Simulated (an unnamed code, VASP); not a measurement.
# Cross-check of SiO2 between VASP and the unnamed code, part 2 of 2

One calculation is typed for both programs; each brings its own data sets. How far apart do they land? The cell is taken from a series of runs on this material, whose earlier steps may have relaxed, scaled, displaced or heated it; both programs get it as it stands.

VASP 6.6.1 and the unnamed code.

So far: The starting structure; VASP: G0W0 gap, LDA.

### Step 3. The unnamed code: G0W0 gap, LDA

Level of this step: the unnamed code beside VASP: G0W0 on Kohn-Sham DFT, plane waves, LDA (unnamed code).

The unnamed code runs on its PAW soft_1 files.

The same cell, functional (in two slightly different forms) and mesh now go to the unnamed code, which takes its cutoff from its data sets.

input.yaml reads:

```yaml
crystal:
  lattice:
    - [4.8589065, 0.0, 0.0]
    - [0.0, 4.8589065, 0.0]
    - [0.0, 0.0, 6.3675325]
  atoms:
    - { symbol: Si, position: [0.8201709215, 0.8201709215, 0.5] }
    - { symbol: Si, position: [0.6798290785, 0.3201709215, 0.25] }
    - { symbol: Si, position: [0.1798290785, 0.1798290785, 0.0] }
    - { symbol: Si, position: [0.3201709215, 0.6798290785, 0.75] }
    - { symbol: O, position: [0.2703769546, 0.3585459053, 0.7983310319] }
    - { symbol: O, position: [0.1414540947, 0.7703769546, 0.5483310319] }
    - { symbol: O, position: [0.7296230454, 0.6414540947, 0.2983310319] }
    - { symbol: O, position: [0.8585459053, 0.2296230454, 0.0483310319] }
    - { symbol: O, position: [0.7703769546, 0.1414540947, 0.4516689681] }
    - { symbol: O, position: [0.6414540947, 0.7296230454, 0.7016689681] }
    - { symbol: O, position: [0.2296230454, 0.8585459053, 0.9516689681] }
    - { symbol: O, position: [0.3585459053, 0.2703769546, 0.2016689681] }
kpoints:
  mp_grid: { grid: [4, 4, 2] }
hamiltonian:
  xc: lda
  pseudopotentials: { kind: paw, paw: { folder: soft_1 }, xc_functional: pbe }
scf:
  occupations: { method: fixed }
gw:
  n_empty_bands: 591
  ecut_chi: 140
  qp_bands: [v4, c4]
  qp_kpoints: band_edges
  screening: { model: contour_deformation }
```

Started as:

```bash
$ dft run input.yaml --threads 4 --pin off --max-ram 138240MiB --backend cuda --events-out ev --progress --plain --runs-dir out --devices 1 --max-vram 26GiB
```

Numbers of over 12 decimals in the logs are rounded to 6 here.

Output:

```text
GPUs: using 1 of 1 available (devices: 1).
Engine: dft, x86_64-unknown-linux-gnu
Pseudopotentials: kind: paw
Pseudopotential: Si, paw, valence charge 4, recommended cutoff 420 eV (normal), soft_1/Si.paw
Pseudopotential: O, paw, valence charge 6, recommended cutoff 420 eV (normal), soft_1/O.paw
Functional definition: SPW92
  exchange = slater_x
  correlation = pw_c
device memory: the entry about to start is reckoned to put 3.0 GiB on a device that reports 38.3 GiB free (of which the cap on the GPU budget leaves the run 26.0 GiB)
GPU FFT provider: cuFFT
GPU libraries: cuBLAS 13.8.2, cuFFT 12.4.0, cuSOLVER 12.3.4
Crystal: 12 atoms, lattice volume = 150.331 Å³
Basis set: ecut = 420 eV, 2929 PW (Γ)
Bands: 44, of which v1, the nominal top of the filled ones, is band 32 counted from 1 (31 counted from 0)
Symmetry: 8 space group operations
Space group: P43212 (ITA 96), of the structure as read, at distance tolerance 5.3e-5 Å
k-points: 12 of 32
Non-local potential: Si, projectors of the file, l = 0: 2, l = 1: 2, l = 2: 1
Non-local potential: O, projectors of the file, l = 0: 2, l = 1: 2, l = 2: 1
PAW form: soft (Blöchl's): semilocal exchange-correlation on the pseudo side does not see the compensation charge
PAW frozen core: Si, regenerated for the run's functional, and the local potential with it (the file was generated under x = pbe(κ = 0.804, μ = 0.219515), c = pbe(β = 0.066725))
PAW frozen core: O, regenerated for the run's functional, and the local potential with it (the file was generated under x = pbe(κ = 0.804, μ = 0.219515), c = pbe(β = 0.066725))
PAW one-centre angular grid: Si, 110 points (default); XC on 64 Gauss nodes
PAW one-centre angular grid: O, 110 points (default); XC on 64 Gauss nodes
Initial density: superposition of atomic densities (chi_scale 0.1, normalization cell, long waves kept (reshape's long-wave potential 0.01 eV rms))
Initial wavefunctions: pseudopotential atomic-orbital guess
GPU buffer pool allocated for 58320 grid points (all kernels)
GPU transforms: local potential and band sums: pruned to the plane-wave sphere, on 36×36×45
Functional: x = slater, c = lda
SCF iter   1: F=—  HF=-6896.934418 eV  |F-HF|=—  |Δ(HF+E_count)|=         —  Δρ=1.25e-1  dr2=2.08e1  ethr=3.10e-3  ⟨swp⟩=4.6  Hψ=2153  notcnv=0  defer=102
preconditioner: auto → Resta (q_TF=auto, 2.366 Å⁻¹)  ε∞=2.8  [insulator: Δε(μ)=7.131 eV  Ē_g=17.993 eV  n_scr=36 (ndim 8)  ℏωp=24.2 eV  f_vac=0.023  ε∞_Penn≈2.8]
SCF iter   2: F=—  HF=-6891.019302 eV  |F-HF|=—  |Δ(HF+E_count)|=    5.92e0  Δρ=4.29e-2  dr2=1.17e0  ethr=3.10e-3  ⟨swp⟩=3.2  Hψ=1186  notcnv=0  defer=106
SCF iter   3: F=—  HF=-6890.757133 eV  |F-HF|=—  |Δ(HF+E_count)|=   2.62e-1  Δρ=2.04e-2  dr2=3.55e-1  ethr=1.83e-3  ⟨swp⟩=1.9  Hψ=479  notcnv=0  defer=113
SCF iter   4: F=—  HF=-6890.675204 eV  |F-HF|=—  |Δ(HF+E_count)|=   8.19e-2  Δρ=1.46e-3  dr2=2.14e-3  ethr=5.55e-4  ⟨swp⟩=3.2  Hψ=868  notcnv=0  defer=116
SCF iter   5: F=—  HF=-6890.676481 eV  |F-HF|=—  |Δ(HF+E_count)|=   1.28e-3  Δρ=2.19e-4  dr2=1.26e-4  ethr=3.35e-6  ⟨swp⟩=2.2  Hψ=762  notcnv=0  defer=117
SCF iter   6: F=—  HF=-6890.676485 eV  |F-HF|=—  |Δ(HF+E_count)|=   3.90e-6  Δρ=6.02e-5  dr2=9.01e-6  ethr=1.97e-7  ⟨swp⟩=2.8  Hψ=878  notcnv=0  defer=116
SCF iter   7: F=—  HF=-6890.676485 eV  |F-HF|=—  |Δ(HF+E_count)|=   2.42e-7  Δρ=8.00e-6  dr2=1.50e-7  ethr=1.41e-8  ⟨swp⟩=2.2  Hψ=883  notcnv=0  defer=103
SCF iter   8: F=-6890.676485 eV  HF=-6890.676485 eV  |F-HF|=2.23e-9  |Δ(HF+E_count)|=   4.01e-8  Δρ=1.55e-6  dr2=3.76e-9  ethr=1.56e-10  ⟨swp⟩=13.7  Hψ=2618  notcnv=0
SCF 1 converged in 8 iterations: F = -6890.676485 eV  dr2 = 3.76e-9
  greatest PAW one-centre occupation: 0.857 electrons in one spin orbital (limit 2), on the O atom at site 11 (counted from 0), in its partial waves of l = 0
device memory: the entry about to start is reckoned to put 3.8 GiB on a device that reports 38.3 GiB free (of which the cap on the GPU budget leaves the run 26.0 GiB)
NSCF: frozen V_eff on 12 k-points
the band table was solved once the SCF had ended and its energy, with any forces and stress, was formed, with the checks that follow a solve (2344 applications of the Hamiltonian). They found nothing against the state; the energy, forces and stress were not computed again (output.eigenvalues in the input reference)
device memory: the entry about to start is reckoned to put 10.9 GiB on a device that reports 38.3 GiB free (of which the cap on the GPU budget leaves the run 26.0 GiB)
NSCF: frozen V_eff on 12 k-points
G₀W₀ screening: q 1/12
[... further progress lines ...]
SCF converged after 8 iterations
Free energy (F): -6890.676485 eV
Harris-Foulkes:  -6890.676485 eV  (|F-HF|=2.23e-9)
Internal energy: -6890.676485 eV  (E = F + TS)
E sigma→0 (E₀):  -6890.676485 eV
Fermi energy:    2.281621 eV
--- Per-component energies (eV) ---
  E_band       = -295.644037
  E_kinetic    = 1549.443191
  E_local      = -3939.866530  (includes V_loc(G=0)·N_el)
[...]
--- G₀W₀: contour deformation, 6 samples at zero and on the imaginary axis and 2 off it, 32 q-points, 591 empty bands' worth ---
  eigenvalues of the whole cell's RPA ε∞ on this k-mesh (on a slab, of 1 + 4πα/V) = 2.3614, 2.4169, 2.4169; static W/v taken at q = 0 is 0.418528
  bands read: the sum over 623 bands ends inside a degenerate multiplet in 10 slots, whose members it reads at an even weight; the widest, k=11: bands 621 to 624 (counted from 1) at 3/4 each
  gw.qp_kpoints: band_edges: 11 of 12 stored k-points solved, in 1 pass; an edge of the gap read off the rows below is read off those points alone
    valence top: of the k-points left out ik 8 came nearest to being solved in a further pass, in band 32 (counted from 1, as in the quasiparticle table): it holds the edge there only if its correction is more favourable than any solved in that band by at least 0.529 eV; those differ by 0.064 eV
    conduction bottom: of the k-points left out ik 8 came nearest to being solved in a further pass, in band 33 (counted from 1, as in the quasiparticle table): it holds the edge there only if its correction is more favourable than any solved in that band by at least 2.474 eV; those differ by 0.439 eV
    ik  band        ε_KS         Σx   Σc(E_QP)       V_xc       Z   E_QP_lin       E_QP  E_QP is
     0    29      1.4000   -26.5171     4.1916   -20.6284  0.8028    -0.3215    -0.2970  root
     0    30      1.7639   -26.8078     4.2028   -20.9426  0.8024     0.0785     0.1016  root
     0    31      1.7639   -26.8078     4.2028   -20.9426  0.8024     0.0785     0.1016  root
     0    32      2.2816   -26.7561     4.1226   -21.0237  0.8039     0.6509     0.6718  root
     0    33      7.9522    -7.9771    -3.5455   -13.0404  0.8633     9.4816     9.4699  root
     0    34     10.9509    -6.3347    -4.1424   -12.3093  0.8577    12.8043    12.7831  root
     0    35     10.9509    -6.3347    -4.1424   -12.3093  0.8577    12.8043    12.7831  root
     0    36     11.5238    -6.0379    -4.1452   -12.0528  0.8583    13.4158    13.3934  root
     1    29      1.4958   -26.3686     4.1891   -20.4797  0.8027    -0.2286    -0.2040  root
     1    30      1.4958   -26.3686     4.1891   -20.4797  0.8027    -0.2286    -0.2040  root
     1    31      1.8512   -26.3606     4.1590   -20.5326  0.8030     0.1588     0.1822  root
     1    32      1.8512   -26.3606     4.1590   -20.5326  0.8030     0.1588     0.1822  root
     1    33      9.4124    -8.9879    -3.6520   -14.3511  0.8538    11.1401    11.1236  root
     1    34      9.4124    -8.9879    -3.6520   -14.3511  0.8538    11.1401    11.1236  root
     1    35     11.2514    -5.9367    -4.1596   -11.9346  0.8582    13.1111    13.0897  root
     1    36     11.2514    -5.9367    -4.1596   -11.9346  0.8582    13.1111    13.0897  root
     2    29      1.2890   -26.3607     4.2123   -20.4289  0.8020    -0.4561    -0.4305  root
     2    30      1.6894   -26.7164     4.1988   -20.8506  0.8024    -0.0010     0.0223  root
     2    31      1.6941   -26.6803     4.2005   -20.8073  0.8025    -0.0019     0.0216  root
     2    32      2.1076   -26.5236     4.1167   -20.7754  0.8037     0.4543     0.4761  root
     2    33      8.6575    -8.3513    -3.5676   -13.5088  0.8593    10.2609    10.2474  root
     2    34     11.0847    -6.4562    -4.0503   -12.3172  0.8570    12.9161    12.8953  root
     2    35     11.1026    -6.4544    -4.1161   -12.4069  0.8565    12.9606    12.9390  root
     2    36     11.3618    -7.8253    -4.1813   -13.9865  0.8518    13.3670    13.3417  root
[...]
11    29      1.7852   -26.5464     4.1567   -20.7367  0.8026     0.1094     0.1323  root
    11    30      1.7852   -26.5464     4.1567   -20.7367  0.8026     0.1094     0.1323  root
    11    31      1.7852   -26.5464     4.1567   -20.7367  0.8026     0.1094     0.1323  root
    11    32      1.7852   -26.5464     4.1567   -20.7367  0.8026     0.1094     0.1323  root
    11    33     11.2854    -8.1516    -4.0421   -14.1089  0.8484    13.2251    13.2006  root
    11    34     11.2854    -8.1516    -4.0421   -14.1089  0.8484    13.2251    13.2006  root
    11    35     11.2854    -8.1516    -4.0421   -14.1089  0.8484    13.2251    13.2006  root
    11    36     11.2854    -8.1516    -4.0421   -14.1089  0.8484    13.2251    13.2006  root
```

Run time: 29 s. Hardware: 1 × NVIDIA H100 80GB HBM3 (shared by up to 3 runs) with 4 threads of AMD EPYC 7R13 (Zen 3), shared host; peak memory 2.1 GiB.

Reading the cycles: dr2 is the Hartree energy of the density residual (eV), the measure of convergence; HF is the Harris–Foulkes estimate of the energy, which meets the free energy F at convergence.

### Step 4. Side by side

Known differences besides the potentials themselves: the two LDA forms differ slightly; fixed occupations in the unnamed code, narrow Gaussian smearing in VASP; the cutoff is 420 eV in the unnamed code and 440 eV in VASP; VASP's log shows a relativistic correction to its local exchange, the unnamed code's none; the unnamed code integrates over frequency by contour deformation, VASP on a grid of NOMEGA points; the unnamed code's G0W0 levels solve the quasiparticle equation, VASP's are linearised. Total energies have different zeros and are not compared.

Both answers:

| quantity | unnamed code | VASP | difference |
| --- | --- | --- | --- |
| G0W0 gap on the mesh (eV) | 8.80 | 8.79 | +0.01 |
| Kohn-Sham gap under it (eV) | 5.67 | 5.68 | 0.00 |

### Step 5. Outcome

```json
{"difference in G0W0 gap on the mesh (G0W0 gap, LDA)": "0.0075 eV"}
```

In words: The difference in G0W0 gap on the mesh is 0.0075 eV (G0W0 gap, LDA). How closely two codes agree says nothing of how well the functional describes the real material.

[Lines on the potential files, build, host, timing and source positions are cut from VASP's logs without a mark.]

[Logs are printed without paths, hosts, clocks, repeated set-up lines and the standing remarks that a program may print on its own settings, such as how far it seeks lower states.]

[Hosts, paths, dates, database ids (printed as entryN), source tags and the programs' standing remarks are cut or masked in the printed files.]
